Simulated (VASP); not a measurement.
# Cr (P6_3/mmc) in VASP: a series of runs

Cr is run at these levels: PBE; tasks: single point, relaxation of cell and atoms.

Program: VASP 6.6.1. These are calculated values, not measurements. Logs are shortened: lines on timing, memory, paths and dates and some standing lists are left out, and cuts for length are marked.

## (1) The cell of the first run

Symmetry: P6_3/mmc, No. 194, hexagonal system. Conventional cell: a = 2.607 Å, b = 2.607 Å, c = 8.243 Å, α = 90.00°, β = 90.00°, γ = 120.00°. Within 2.8 Å of Cr (site symmetry 3m) lie 10 Cr at 2.11 to 2.61 Å.

This isn't the form of Cr at room conditions, which is bcc.

## (2) Single point, PBE

File INCAR:

```
  PREC = Accurate
  ENCUT = 520
  EDIFF = 1E-6
  ISMEAR = 0
  SIGMA = 0.1
  LREAL = False
  LASPH = True
  NELM = 100
  ALGO = Normal
  ISIF = 2
  LWAVE = False
  LCHARG = False
  GGA = PE
  NBANDS = 32
```

File KPOINTS:

```
regular mesh
0
Gamma
  6 6 4
```

File POSCAR:

```
Cr
1.0
    2.6071718112      0.0000000000      0.0000000000
   -1.3035859056      2.2578770205      0.0000000000
    0.0000000000      0.0000000000      8.2427905845
Cr
4
Direct
    0.3333333333      0.6666666667      0.3778532147
    0.6666666667      0.3333333333      0.8778532147
    0.6666666667      0.3333333333      0.6221467853
    0.3333333333      0.6666666667      0.1221467853
```

Potentials or basis: VASP PAW PBE potentials, release 64 (Cr_pv).

Run with:

```console
$ cat potpaw_PBE.64/Cr_pv/POTCAR > POTCAR
$ mpirun -np 1 vasp_std > vasp.out
```

OUTCAR:

```text
PREC = Accurate
   ENCUT = 520
   EDIFF = 1E-6
   ISMEAR = 0
   LREAL = False
   LASPH = True
   NELM = 100
   ISIF = 2
   GGA = PE

 ion  position               nearest neighbor table
   1  0.333  0.667  0.378-   4 2.11   3 2.51   3 2.51   3 2.51
   2  0.667  0.333  0.878-   3 2.11   4 2.51   4 2.51   4 2.51
   3  0.667  0.333  0.622-   2 2.11   1 2.51   1 2.51   1 2.51
   4  0.333  0.667  0.122-   1 2.11   2 2.51   2 2.51   2 2.51

  LATTYP: Found a hexagonal cell.
 ALAT       =     2.6071718112
 C/A-ratio  =     3.1615831949

  Lattice vectors:

 A1 = (   2.6071718112,   0.0000000000,   0.0000000000)
 A2 = (  -1.3035859056,   2.2578770205,   0.0000000000)
 A3 = (   0.0000000000,   0.0000000000,   8.2427905845)

Analysis of symmetry for initial positions (statically):
=====================================================================
 Subroutine PRICEL returns:
 Original cell was already a primitive cell.

 Routine SETGRP: Setting up the symmetry group for a
 hexagonal supercell.

 Subroutine GETGRP returns: Found 24 space group operations
 (whereof 12 operations were pure point group operations)
 out of a pool of 24 trial point group operations.

The static configuration has the point symmetry D_3d.
 The point group associated with its full space group is D_6h.

Analysis of symmetry for dynamics (positions and initial velocities):
=====================================================================
 Subroutine PRICEL returns:
 Original cell was already a primitive cell.

 Routine SETGRP: Setting up the symmetry group for a
 hexagonal supercell.

 Subroutine GETGRP returns: Found 24 space group operations
 (whereof 12 operations were pure point group operations)
 out of a pool of 24 trial point group operations.

The dynamic configuration has the point symmetry D_3d.
 The point group associated with its full space group is D_6h.

 Subroutine INISYM returns: Found 24 space group operations
 (whereof 12 operations are pure point group operations),
 and found     1 'primitive' translations

----------------------------------------------------------------------------------------

                                     Primitive cell

  volume of cell :      48.5226

  direct lattice vectors                    reciprocal lattice vectors
     2.607171811  0.000000000  0.000000000     0.383557384  0.221446959  0.000000000
    -1.303585906  2.257877021  0.000000000     0.000000000  0.442893918  0.000000000
     0.000000000  0.000000000  8.242790584     0.000000000  0.000000000  0.121318137

  length of vectors
     2.607171811  2.607171811  8.242790584     0.442893918  0.442893918  0.121318137

  position of ions in fractional coordinates (direct lattice)
     0.333333333  0.666666667  0.377853215
     0.666666667  0.333333333  0.877853215
     0.666666667  0.333333333  0.622146785
     0.333333333  0.666666667  0.122146785

  ion indices of the primitive-cell ions
   primitive index   ion index
                 1           1
                 2           2
                 3           3
                 4           4

----------------------------------------------------------------------------------------

 KPOINTS: regular mesh

Automatic generation of k-mesh.
 Grid dimensions read from file:
 generate k-points for:    6    6    4

 Generating k-lattice:

  Cartesian coordinates                     Fractional coordinates (reciprocal lattice)
     0.063926231  0.036907827  0.000000000     0.166666667  0.000000000  0.000000000
     0.000000000  0.073815653  0.000000000     0.000000000  0.166666667  0.000000000
     0.000000000  0.000000000  0.030329534     0.000000000  0.000000000  0.250000000

  Length of vectors
     0.073815653  0.073815653  0.030329534

  Shift w.r.t. Gamma in fractional coordinates (k-lattice)
     0.000000000  0.000000000  0.000000000

 Subroutine IBZKPT returns following result:
 ===========================================

 Found     21 irreducible k-points:

 Following reciprocal coordinates:
            Coordinates               Weight
  0.000000  0.000000  0.000000      1.000000
  0.166667 -0.000000  0.000000      6.000000
  0.333333 -0.000000  0.000000      6.000000
  0.500000 -0.000000  0.000000      3.000000
  0.166667  0.166667  0.000000      6.000000
  0.333333  0.166667  0.000000     12.000000
[... 13 lines left out ...]
  0.333333  0.166667  0.500000     12.000000
  0.333333  0.333333  0.500000      2.000000
   k-points           NKPTS =     21   k-points in BZ     NKDIM =     21   number of bands    NBANDS=     32
   number of dos      NEDOS =    301   number of ions     NIONS =      4
   total plane-waves  NPLWV =  25600
   dimension x,y,z NGX =    20 NGY =   20 NGZ =   64
   dimension x,y,z NGXF=    40 NGYF=   40 NGZF=  128
   ions per type =               4
   NGX,Y,Z   is equivalent  to a cutoff of  12.75, 12.75, 12.91 a.u.
   NGXF,Y,Z  is equivalent  to a cutoff of  25.51, 25.51, 25.82 a.u.
 SYSTEM =  unknown system
   PREC   = accura    normal or accurate (medium, high low for compatibility)
   ISTART =      0    job   : 0-new  1-cont  2-samecut
   ICHARG =      2    charge: 1-file 2-atom 10-const
   ISPIN  =      1    spin polarized calculation?
   LNONCOLLINEAR =      F non collinear calculations
   LSORBIT =      F    spin-orbit coupling
   LASPH  =      T    aspherical Exc in radial PAW
   ENCUT  =  520.0 eV  38.22 Ry    6.18 a.u.   4.85  4.85 15.33*2*pi/ulx,y,z
   NELM   =    100;   NELMIN=  2; NELMDL= -5     # of ELM steps
   EDIFF  = 0.1E-05   stopping-criterion for ELM
   LREAL  =      F    real-space projection
   EDIFFG = 0.1E-04   stopping-criterion for IOM
   NSW    =      0    number of steps for IOM
   IBRION =     -1    ionic relax: 0-MD 1-quasi-New 2-CG
   NFREE  =      0    steps in history (QN), initial steepest desc. (CG)
   ISIF   =      2    stress and relaxation
   ISYM   =      2    0-nonsym 1-usesym 2-fastsym
   POTIM  = 0.5000    time-step for ionic-motion
   TEBEG  =    0.0;   TEEND  =   0.0 temperature during run
   PSTRESS=    0.0 pullay stress
   NELECT =      48.0000    total number of electrons
   NUPDOWN=      -1.0000    fix difference up-down
   EMIN   =  10.00;   EMAX   =-10.00  energy-range for DOS
   EFERMI =   0.00;   METHOD = LEGACY
   ISMEAR =     0;   SIGMA  =   0.10  broadening in eV -4-tet -1-fermi 0-gaus
   EFERMI_NEDOS =   21; number of points for ismear=-14 and -15
   IALGO  =     38    algorithm
   IMIX   =      4    mixing-type and parameters
     AMIX     =   0.40;   BMIX     =  1.00
     AMIX_MAG =   1.60;   BMIX_MAG =  1.00
  volume/ion in A,a.u.               =      12.13        81.86
  Fermi-wavevector in a.u.,A,eV,Ry     =   1.631200  3.082521 36.202559  2.660813
  Thomas-Fermi vector in A             =   2.723375
   LORBIT       =      0    0 simple, 1 ext, 2 COOP (PROOUT), +10 PAW based schemes
   GGA     = PE    functional components
   LHFCALC =     F    Hartree Fock is set to
   AEXX    =    0.0000 exact exchange contribution
   IVDW    =     0    specifies the selected vdW correction
   LEPSILON=     F    determine dielectric tensor
   LRPA    =     F    only Hartree local field effects (RPA)
 non-spin polarized calculation
 Gauss-broadening in eV      SIGMA  =   0.10
  energy-cutoff  :      520.00
  volume of cell :       48.52
 maximum number of plane-waves:      1329
 NGX is ok and might be reduce to    20
   NGX =  9   NGY =  9   NGZ = 31

 number of electron      48.0000018 magnetization

 Free energy of the ion-electron system (eV)
  ---------------------------------------------------
  ext. energy  EPLUGINS =         0.00000000
  ---------------------------------------------------
  free energy    TOTEN  =       -35.50171039 eV

  energy without entropy =      -35.47136886  energy(sigma->0) =      -35.48653963

 E-fermi :  10.2443     XC(G=0): -13.3119

 val. band max:       10.2101716154   @ k =   0.1667  -0.0000   0.5000
 cond. band min:      10.2513576932   @ k =   0.1667  -0.0000   0.5000
 fundamental gap:      0.0411860778
 Fermi energy:        10.2442683336

 k-point     1 :       0.0000    0.0000    0.0000
  band No.  band energies     occupation
      1     -33.4588      2.00000
      2     -33.0021      2.00000
      3     -32.3504      2.00000
      4     -32.3504      2.00000
      5     -32.3272      2.00000
      6     -32.2781      2.00000
[... 24 lines left out ...]
     31      11.1632      0.00000
     32      11.3208      0.00000

 k-point     2 :       0.1667   -0.0000    0.0000
  band No.  band energies     occupation
      1     -33.4109      2.00000
      2     -33.0163      2.00000
      3     -32.4825      2.00000
      4     -32.4197      2.00000
      5     -32.3911      2.00000
      6     -32.3764      2.00000
[... 24 lines left out ...]
     31      11.2719      0.00000
     32      11.7730      0.00000

 k-point     3 :       0.3333   -0.0000    0.0000
  band No.  band energies     occupation
      1     -33.3079      2.00000
      2     -33.0773      2.00000
      3     -32.7338      2.00000
      4     -32.6774      2.00000
      5     -32.6414      2.00000
      6     -32.5786      2.00000
[... 24 lines left out ...]
     31      11.9477      0.00000
     32      12.1906      0.00000

 k-point     4 :       0.5000   -0.0000    0.0000
  band No.  band energies     occupation
      1     -33.2494      2.00000
      2     -33.1412      2.00000
      3     -32.8391      2.00000
      4     -32.7939      2.00000
      5     -32.7752      2.00000
      6     -32.6980      2.00000
[... 549 lines left out ...]
     31      12.2439      0.00000
     32      12.2439      0.00000

 k-point    20 :       0.3333    0.1667    0.5000
  band No.  band energies     occupation
      1     -33.1697      2.00000
      2     -33.1697      2.00000
      3     -32.8369      2.00000
      4     -32.8369      2.00000
      5     -32.6186      2.00000
      6     -32.6186      2.00000
[... 24 lines left out ...]
     31      13.0070      0.00000
     32      13.0070      0.00000

 k-point    21 :       0.3333    0.3333    0.5000
  band No.  band energies     occupation
      1     -33.1527      2.00000
      2     -33.1527      2.00000
      3     -32.7417      2.00000
      4     -32.7417      2.00000
      5     -32.7397      2.00000
      6     -32.7397      2.00000
[... 24 lines left out ...]
     31      13.1127      0.00000
     32      13.1127      0.00000

------------------------ aborting loop because EDIFF is reached ----------------------------------------

  FORCE on cell =-STRESS in cart. coord.  units (eV):
  Direction    XX          YY          ZZ          XY          YZ          ZX
  --------------------------------------------------------------------------------------
  -------------------------------------------------------------------------------------
  Total       -0.0875926     -0.0875926      0.1757367      0.0000000      0.0000000      0.0000000
  in kB       -2.8922359     -2.8922359      5.8026836      0.0000000      0.0000000      0.0000000
  external PRESSURE =       0.0060706 kB  Pullay stress =       0.0000000 kB

 VOLUME and BASIS-vectors are now :
 -----------------------------------------------------------------------------
  energy-cutoff  :      520.00
  volume of cell :       48.52
      direct lattice vectors                 reciprocal lattice vectors
     2.607171811  0.000000000  0.000000000     0.383557384  0.221446959  0.000000000
    -1.303585906  2.257877021  0.000000000     0.000000000  0.442893918  0.000000000
     0.000000000  0.000000000  8.242790584     0.000000000  0.000000000  0.121318137

 POSITION                                       TOTAL-FORCE (eV/Angst)
 -----------------------------------------------------------------------------------
     -0.00000      1.50525      3.11456         0.000000      0.000000      0.132685
      1.30359      0.75263      7.23596        -0.000000     -0.000000      0.132685
      1.30359      0.75263      5.12823        -0.000000     -0.000000     -0.132685
     -0.00000      1.50525      1.00683         0.000000      0.000000     -0.132685
 -----------------------------------------------------------------------------------
    total drift:                               -0.000000      0.000000     -0.000000

  FREE ENERGIE OF THE ION-ELECTRON SYSTEM (eV)
  ---------------------------------------------------
  free  energy   TOTEN  =       -35.5017103930 eV

  energy  without entropy=      -35.4713688606  energy(sigma->0) =      -35.48653963
```

Wall time 36 s (1 thread of Intel Xeon Platinum 8488C (Sapphire Rapids), shared host); peak memory 0.16 GiB.

Results:

```yaml
Free_energy: -35.5017 eV
Pressure: 0.0 GPa
Largest_force: 0.133 eV/Å
Band_gap_on_the_k_mesh: zero (bands 24 and 25 overlap by 0.78 eV)
```

Forces on the atoms (eV/Å):
```
Cr   0.000  0.000  0.133
Cr   0.000  0.000  0.133
Cr   0.000  0.000 -0.133
Cr   0.000  0.000 -0.133
```

Stress tensor (GPa, compression positive):
```
-0.29  0.00  0.00
 0.00 -0.29  0.00
 0.00  0.00  0.58
```

Caveat: the k points lie up to 0.46 Å⁻¹ apart, too coarse for converged energies and pressures of a metal; the run has no spin polarisation. Spin polarisation is off, so any magnetic state and its effect on volume and gap are missing.

(Continued in part 2 of 3.)

The gap in the log of VASP goes by the Fermi energy; the results here count the filled bands.
